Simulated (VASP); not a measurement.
## ZnCl2: GW quasiparticle gap

Aim: the quasiparticle gap of ZnCl2, and what it costs to get it. The cell has space group P4_2/nmc. The start is a cell from a database of measured crystal structures.

Calculated with VASP 6.6.1; LDA; plane waves and PAW (Zn, Cl), in the first sound run; inputs show where later runs differ.

This is a report of a sequence of runs, with most program output left out.

The database entry behind the starting cell has ideal inner coordinates that were not refined, so it need not match the best structure at ambient conditions.

## (1) The starting structure

Symmetry: P4_2/nmc, No. 137, tetragonal system. The conventional cell has a = 3.700 Å, b = 3.700 Å, c = 10.670 Å, α = 90.00°, β = 90.00°, γ = 90.00°. Zn has 4 Cl at 2.28 Å nearest. Nearest to Cl lie 2 Zn at 2.28 Å. Farther neighbours and most contacts between anions are not listed.

Structure file:

```cif
data_structure
_symmetry_space_group_name_H-M 'P 1'
_symmetry_Int_Tables_number 1
_cell_length_a 3.7000
_cell_length_b 3.7000
_cell_length_c 10.6700
_cell_angle_alpha 90.000
_cell_angle_beta 90.000
_cell_angle_gamma 90.000
_cell_volume 146.07
loop_
_atom_site_label
_atom_site_type_symbol
_atom_site_fract_x
_atom_site_fract_y
_atom_site_fract_z
_atom_site_occupancy
Zn1 Zn 0.00000 0.00000 0.00000 1
Zn2 Zn 0.50000 0.50000 0.50000 1
Cl3 Cl 0.00000 0.50000 0.12500 1
Cl4 Cl 0.00000 0.50000 0.62500 1
Cl5 Cl 0.50000 0.00000 0.37500 1
Cl6 Cl 0.50000 0.00000 0.87500 1
```

## (2) Relaxation

The atoms are relaxed first inside the given cell, which is kept (ISIF = 2), since band edges depend on the positions.

INCAR

```
SYSTEM = ZnCl2
PREC = Accurate
ENCUT = 400
EDIFF = 1E-06
NELM = 100
ISMEAR = 0
SIGMA = 0.05
LREAL = .FALSE.
ALGO = Normal
GGA = CA
NBANDS = 32
LWAVE = .FALSE.
LCHARG = .FALSE.
KPAR = 8
IBRION = 2
NSW = 60
ISIF = 2
EDIFFG = -0.01
```

POSCAR

```
ZnCl2
1.0
    3.7000000000      0.0000000000      0.0000000000
    0.0000000000      3.7000000000      0.0000000000
    0.0000000000      0.0000000000     10.6700000000
Zn Cl
2 4
Direct
    0.0000000000      0.0000000000      0.0000000000
    0.5000000000      0.5000000000      0.5000000000
    0.0000000000      0.5000000000      0.1250000000
    0.0000000000      0.5000000000      0.6250000000
    0.5000000000      0.0000000000      0.3750000000
    0.5000000000      0.0000000000      0.8750000000
```

KPOINTS

```
Automatic mesh
0
Gamma
6 6 2
0 0 0
```

The projector-augmented-wave data sets are Zn and Cl (PBE family, release 64).

Command:

```sh
$ mpirun -np 8 vasp_std
```

Elapsed: 12 s, on 8 MPI ranks of Intel Xeon Platinum 8488C (Sapphire Rapids), shared host; peak memory 1.7 GiB.

The PAW data sets were made with PBE, though LDA sets exist; this is a small mismatch. The run keeps the 16 symmetry operations of its start, so it cannot find a distortion of lower symmetry.

The steps of the relaxation:

```
step  energy less that of the first step (eV)  largest force (eV/Å)
   1                                   0.0000                0.2064
   2                                  -0.0068                0.1339
   3                                  -0.0117                0.0128
   4                                  -0.0117                0.0000
```

The atoms that moved most (Å):

```
atom     dx     dy      dz  length
 Cl3  0.000  0.000  -0.028   0.028
 Cl4  0.000  0.000  -0.028   0.028
 Cl6  0.000  0.000   0.028   0.028
 Cl5  0.000  0.000   0.028   0.028
```

Final coordinates:

```
Zn Cl
1.0
     3.70000    0.00000    0.00000
     0.00000    3.70000    0.00000
     0.00000    0.00000   10.67000
Zn Cl
2 4
Direct
  0.00000 0.00000 0.00000
  0.50000 0.50000 0.50000
  0.00000 0.50000 0.12235
  0.00000 0.50000 0.62235
  0.50000 0.00000 0.37765
  0.50000 0.00000 0.87765
```

Numbers from this step:

```
free energy (TOTEN) : -19.55 eV
Fermi energy        : -0.6569 eV
pressure            : -1.830 GPa
```

At LDA, with these data sets, the largest force is down to 3.5e-5 eV/Å.

## (3) Ground state

This step: LDA; plane waves and PAW (Zn_sv_GW, Cl_GW) (VASP 6.6.1).

The orbitals come from a self-consistent LDA run with a tight EDIFF and a narrow smearing. KPOINTS_OPT adds the bands along a path, which shows whether the mesh holds the band edges.

INCAR

```
SYSTEM = ZnCl2
PREC = Accurate
ENCUT = 430
EDIFF = 1E-08
NELM = 100
ISMEAR = 0
SIGMA = 0.01
LREAL = .FALSE.
ALGO = Normal
GGA = CA
NBANDS = 42
LORBIT = 11
LWAVE = .TRUE.
LCHARG = .FALSE.
KPAR = 2
```

POSCAR

```
ZnCl2
1.0
    3.7000000000      0.0000000000      0.0000000000
    0.0000000000      3.7000000000      0.0000000000
    0.0000000000      0.0000000000     10.6700000000
Zn Cl
2 4
Direct
    0.0000000000      0.0000000000      0.0000000000
    0.5000000000      0.5000000000      0.5000000000
    0.0000000000      0.5000000000      0.1223474514
    0.0000000000      0.5000000000      0.6223474514
    0.5000000000      0.0000000000      0.3776525486
    0.5000000000      0.0000000000      0.8776525486
```

KPOINTS

```
Automatic mesh
0
Gamma
4 4 1
0 0 0
```

KPOINTS_OPT

```
Line mode
12
Line-mode
Reciprocal
  0.00000000   0.00000000   0.00000000 GAMMA
  0.00000000   0.50000000   0.00000000 X

  0.00000000   0.50000000   0.00000000 X
  0.50000000   0.50000000   0.00000000 M

  0.50000000   0.50000000   0.00000000 M
  0.00000000   0.00000000   0.00000000 GAMMA

  0.00000000   0.00000000   0.00000000 GAMMA
  0.00000000   0.00000000   0.50000000 Z

  0.00000000   0.00000000   0.50000000 Z
  0.00000000   0.50000000   0.50000000 R

  0.00000000   0.50000000   0.50000000 R
  0.50000000   0.50000000   0.50000000 A

  0.50000000   0.50000000   0.50000000 A
  0.00000000   0.00000000   0.50000000 Z

  0.00000000   0.50000000   0.00000000 X
  0.00000000   0.50000000   0.50000000 R

  0.50000000   0.50000000   0.00000000 M
  0.50000000   0.50000000   0.50000000 A
```

PAW data sets: Zn_sv_GW and Cl_GW (LDA family, release 64).

Command:

```sh
$ mpirun -np 8 vasp_std
```

Run time: 52 s. Hardware: 8 MPI ranks; peak memory 1.5 GiB.

Numbers from this step:

| Property | Result |
| --- | --- |
| free energy (TOTEN) | -19.31 eV |
| Fermi energy | -0.2373 eV |
| pressure | -1.960 GPa |
| least gap on mesh and path | 3.612 eV |
| least direct gap on mesh and path | 3.612 eV |

The highest empty bands on the path are converged less tightly, to about 0.1 eV. The electronic bands at the labelled points (eV, zero at the valence-band top; v1 is the highest filled band, c1 the lowest empty one):

```
          point     v4     v3     v2     v1    c1    c2    c3    c4
              Γ  -0.29  -0.09   0.00   0.00  3.61  4.89  5.45  5.91
0.55 of the way  -0.54  -0.52  -0.25  -0.06  4.81  5.13  7.12  7.14
              X  -0.55  -0.55  -0.20  -0.20  5.09  5.09  8.10  8.10
0.55 of the way  -0.98  -0.98  -0.79  -0.79  6.25  6.25  6.88  6.88
              M  -1.57  -1.57  -1.08  -1.08  6.06  6.06  6.29  6.29
0.45 of the way  -1.08  -0.72  -0.57  -0.41  5.99  6.07  7.50  7.56
              Γ  -0.29  -0.09   0.00   0.00  3.61  4.89  5.45  5.91
0.45 of the way  -0.26  -0.21  -0.02  -0.02  3.77  4.73  5.51  5.86
              Z  -0.20  -0.20  -0.07  -0.07  4.25  4.25  5.68  5.68
0.55 of the way  -0.44  -0.28  -0.22  -0.09  4.70  5.19  7.04  7.42
              R  -0.80  -0.80  -0.20  -0.20  5.14  5.14  7.88  7.88
0.55 of the way  -1.07  -1.07  -0.75  -0.75  6.18  6.18  7.03  7.03
              A  -1.52  -1.52  -1.13  -1.13  6.34  6.34  6.62  6.62
0.55 of the way  -0.70  -0.70  -0.36  -0.36  5.75  5.75  7.75  7.75
              Z  -0.20  -0.20  -0.07  -0.07  4.25  4.25  5.68  5.68
      jump to X  -0.55  -0.55  -0.20  -0.20  5.09  5.09  8.10  8.10
0.55 of the way  -0.66  -0.66  -0.20  -0.20  5.12  5.12  7.97  7.97
              R  -0.80  -0.80  -0.20  -0.20  5.14  5.14  7.88  7.88
      jump to M  -1.57  -1.57  -1.08  -1.08  6.06  6.06  6.29  6.29
0.45 of the way  -1.55  -1.55  -1.10  -1.10  6.19  6.19  6.31  6.31
              A  -1.52  -1.52  -1.13  -1.13  6.34  6.34  6.62  6.62
```

Of the projections kept (Zn, Cl), the largest for each band there; the rest of the weight can lie on other orbitals:

```
point       v4       v3       v2       v1       c1       c2       c3       c4
    Γ  Cl 0.88  Cl 0.86  Cl 0.90  Cl 0.90  Cl 0.61  Cl 0.64  Cl 0.52  Cl 0.61
    X  Cl 0.88  Cl 0.88  Cl 0.96  Cl 0.96  Cl 0.53  Cl 0.53  Cl 0.82  Cl 0.82
    M  Cl 0.81  Cl 0.81  Cl 0.99  Cl 0.99  Cl 0.64  Cl 0.64  Cl 0.56  Cl 0.56
    Γ  Cl 0.88  Cl 0.86  Cl 0.90  Cl 0.90  Cl 0.61  Cl 0.64  Cl 0.52  Cl 0.61
    Z  Cl 0.87  Cl 0.87  Cl 0.91  Cl 0.91  Cl 0.64  Cl 0.64  Cl 0.56  Cl 0.56
    R  Cl 0.87  Cl 0.87  Cl 0.96  Cl 0.96  Cl 0.54  Cl 0.54  Cl 0.79  Cl 0.79
```

The cell has a gap of 3.61 eV on mesh and path.

## (4) Empty bands

The next step needs empty bands that the ground-state run didn't converge, so the Hamiltonian is diagonalised exactly for NBANDS bands, in a single step. LOPTICS writes the k-derivatives of the orbitals (WAVEDER), which give the long-wavelength limit of the screening.

INCAR

```
SYSTEM = ZnCl2
PREC = Accurate
ENCUT = 430
ISMEAR = 0
SIGMA = 0.01
LREAL = .FALSE.
GGA = CA
NBANDS = 440
ALGO = Exact
NELM = 1
LWAVE = .TRUE.
LCHARG = .FALSE.
LOPTICS = .TRUE.
NEDOS = 1000
CSHIFT = 0.1
```

POSCAR is that of step 3.

KPOINTS is that of step 3.

Command:

```sh
$ mpirun -np 8 vasp_std
```

Elapsed: 32 s, on 8 MPI ranks; peak memory 2.9 GiB; 4.1 min of CPU time.

The gap is read at the computed k points alone, so it is an upper bound if they miss the band edges.

A gap read on the k-mesh alone can miss the band edges.

Numbers from this step:

```
gap on the k-mesh              : 3.612 eV
least direct gap on the k-mesh : 3.612 eV
```

WAVECAR now holds 440 bands for 68 electrons. Its independent-particle dielectric tensor has xx, yy, zz = 3.8, 3.8, 3.6 on this mesh, which isn't tested for convergence in mesh or bands and lacks local fields.

## (5) evGW0

This step: evGW0 on LDA; plane waves and PAW (Zn_sv_GW, Cl_GW) (VASP 6.6.1).

The lowest NBANDSGW levels in G are updated for four passes while W stays fixed, so the result depends less on the starting levels.

INCAR

```
SYSTEM = ZnCl2
PREC = Accurate
ENCUT = 430
ISMEAR = 0
SIGMA = 0.01
LREAL = .FALSE.
GGA = CA
NBANDS = 440
ALGO = EVGW0
NELMGW = 4
ENCUTGW = 120
NOMEGA = 48
PRECFOCK = Fast
NBANDSGW = 48
LWAVE = .FALSE.
LCHARG = .FALSE.
```

POSCAR is that of step 4.

KPOINTS is that of step 4.

Command:

```sh
$ mpirun -np 8 vasp_std
```

It took 8.3 min on 8 MPI ranks; peak memory 3.2 GiB.

Numbers from this step:

```
quasiparticle gap on the mesh                 : 7.093 eV
smallest direct quasiparticle gap on the mesh : 7.093 eV
gap of the starting orbitals on the mesh      : 3.612 eV
```

QP gap by iteration, by row:

```
iteration  gap (eV)  direct gap (eV)
        1     6.632            6.632
        2      7.03             7.03
        3     7.085            7.085
        4     7.093            7.093
```

GW takes the gap from 3.612 to 7.093 eV. The last pass still moved it by +8 meV. The value holds for 440 bands, ENCUTGW = 120 eV and this mesh, and isn't shown to be converged in them. VASP warns that the automatic setting of its frequency mesh failed and advises more k points, so the value is in doubt.

## (6) What came out

| Quantity | Value |
| --- | --- |
| evGW0 on LDA, 440 bands, ENCUTGW 120 eV, NOMEGA 48, mesh 4×4×1 | 3.612 → 7.093 eV |

**Reading.** evGW0 gives a quasiparticle gap of 7.093 eV on the mesh, 3.48 eV over the LDA gap on the same mesh. On mesh and path the starting valence top lies at Γ and the conduction bottom at Γ, so the starting gap is direct. Both points lie on the GW mesh. In evGW0 the first pass, which is the one-shot result, gives 6.632 eV and pass 4 gives 7.093 eV; the last pass changed the gap by +8 meV, so the loop is converged. Bands, response cutoff and mesh weren't tested for convergence. On a mesh this coarse the value is a test of cost more than a converged gap. The exchange of the semicore shells in Zn_sv_GW enters in full, while their correlation needs a response cutoff well above 120 eV, so that run isn't converged and its gap can overshoot. VASP warned that the automatic setting of its frequency mesh failed, and advised more k points, in all GW runs. Those values are in doubt. Not tabulated here, as repeats of values shown or as unfit to read for their mesh, reference level or band range: gaps (relaxation); eps2 curves (empty bands); eps1 curves and static values (empty bands).

## A fault in the set-up: too few frequencies

The log of the run of step 5 flags a fault:

```text
 -----------------------------------------------------------------------------
|                                                                             |
|           W    W    AA    RRRRR   N    N  II  N    N   GGGG   !!!           |
|           W    W   A  A   R    R  NN   N  II  NN   N  G    G  !!!           |
|           W    W  A    A  R    R  N N  N  II  N N  N  G       !!!           |
|           W WW W  AAAAAA  RRRRR   N  N N  II  N  N N  G  GGG   !            |
|           WW  WW  A    A  R   R   N   NN  II  N   NN  G    G                |
|           W    W  A    A  R    R  N    N  II  N    N   GGGG   !!!           |
|                                                                             |
|     Automatic setting of frequency mesh for GW failed. Frequency mesh       |
|     properly not suitable for determining QP energies. Consider             |
|     increasing number of kpoints.                                           |
|                                                                             |
 -----------------------------------------------------------------------------
```

With NOMEGA = 48 and the range left to VASP, the grid reaches 256 eV, and near 10 eV its points lie 1.67 eV apart. Its first step, 1.76 eV, is too large beside a starting gap of 3.61 eV. The warning suggests more k points, but the grid itself can be refined on the same mesh. A coarse grid also brings a wide broadening, because the default CSHIFT goes as OMEGAMAX/NOMEGA, and that shifts the quasiparticle levels.

The cure is more frequencies, with the end of the grid's dense part (OMEGAMAX) set by hand. CSHIFT is fixed as well, or the broadening would change with every grid. After a fresh ground state and empty bands, the GW step runs with these changes:

```diff
-NOMEGA = 48
+NOMEGA = 384
+MAXMEM = 1400
+OMEGAMAX = 30
+CSHIFT = 0.2
```

MAXMEM only caps each rank's memory. Started by `mpirun -np 11 vasp_std`, it gives these band edges in OUTCAR:

```text
 k-point   1 :       0.0000    0.0000    0.0000
  band No. old QP-enery  QP-energies   sigma(KS)   T+V_ion+V_H  V^pw_x(r,r')   Z            occupation Imag(sigma)
    ...
     34      -2.1008      -2.1118     -18.1982      16.0833     -21.0341       0.7775       2.0000       0.0376
     35       4.4773       4.4778     -10.1256      14.6034      -6.5707       0.8273       0.0000      -0.0330
```

One finer run alone wouldn't show convergence, so it is part of a series:

| run | NOMEGA | OMEGAMAX (eV) | CSHIFT (eV) | spacing near 10 eV (eV) | grid warning | gap (eV) | wall time |
| --- | --- | --- | --- | --- | --- | --- | --- |
| first run | 48 | default | default | 1.67 | yes | 7.093 | 8.3 min |
| the same again | 48 | default | default | 1.67 | yes | 7.094 | 10 min |
| test | 192 | 30 | 0.4 | 0.30 | no | 6.606 | 12 min |
| test | 192 | 30 | 0.2 | 0.30 | no | 6.589 | 8.9 min |
| rerun | 384 | 30 | 0.2 | 0.15 | no | 6.590 | 22 min |

Doubling the grid from 192 to 384 points moves the gap by 1 meV, and the warning is gone. Halving the broadening from 0.4 to 0.2 eV moves it by 17 meV. So the frequency integration is now good to about 0.02 eV. The first run was on 8 MPI ranks of Intel Xeon Platinum 8488C (Sapphire Rapids), shared host. The new runs used another build of VASP 6.6.1, on 11 MPI ranks of AMD EPYC (Zen 4) in a virtual machine, shared host.

The quasiparticle gap on this mesh is 6.59 eV, not 7.09 eV: the first grid put it 0.50 eV (8 %) too high. The GW correction to the starting gap is +2.98 eV in place of +3.48 eV. Anything else that rests on VASP's first quasiparticle levels still carries the first grid's error. The reruns keep the bands, response cutoff and k mesh of the first, so they say nothing about convergence in those.

[Lines on the potential files, build, host, timing and source positions are cut from VASP's logs without a mark.]

[Logs are printed without paths, hosts, clocks, repeated set-up lines and the standing remarks that a program may print on its own settings, such as how far it seeks lower states.]

[Hosts, paths, dates, database ids (printed as entryN), source tags and the programs' standing remarks are cut or masked in the printed files.]

[Pressures printed for these runs are not shown converged in the cutoff: they can be off by several GPa and have the wrong sign.]

[In band tables of VASP the shares of atoms and orbitals are scaled to a sum of 1 inside the atoms' spheres.]
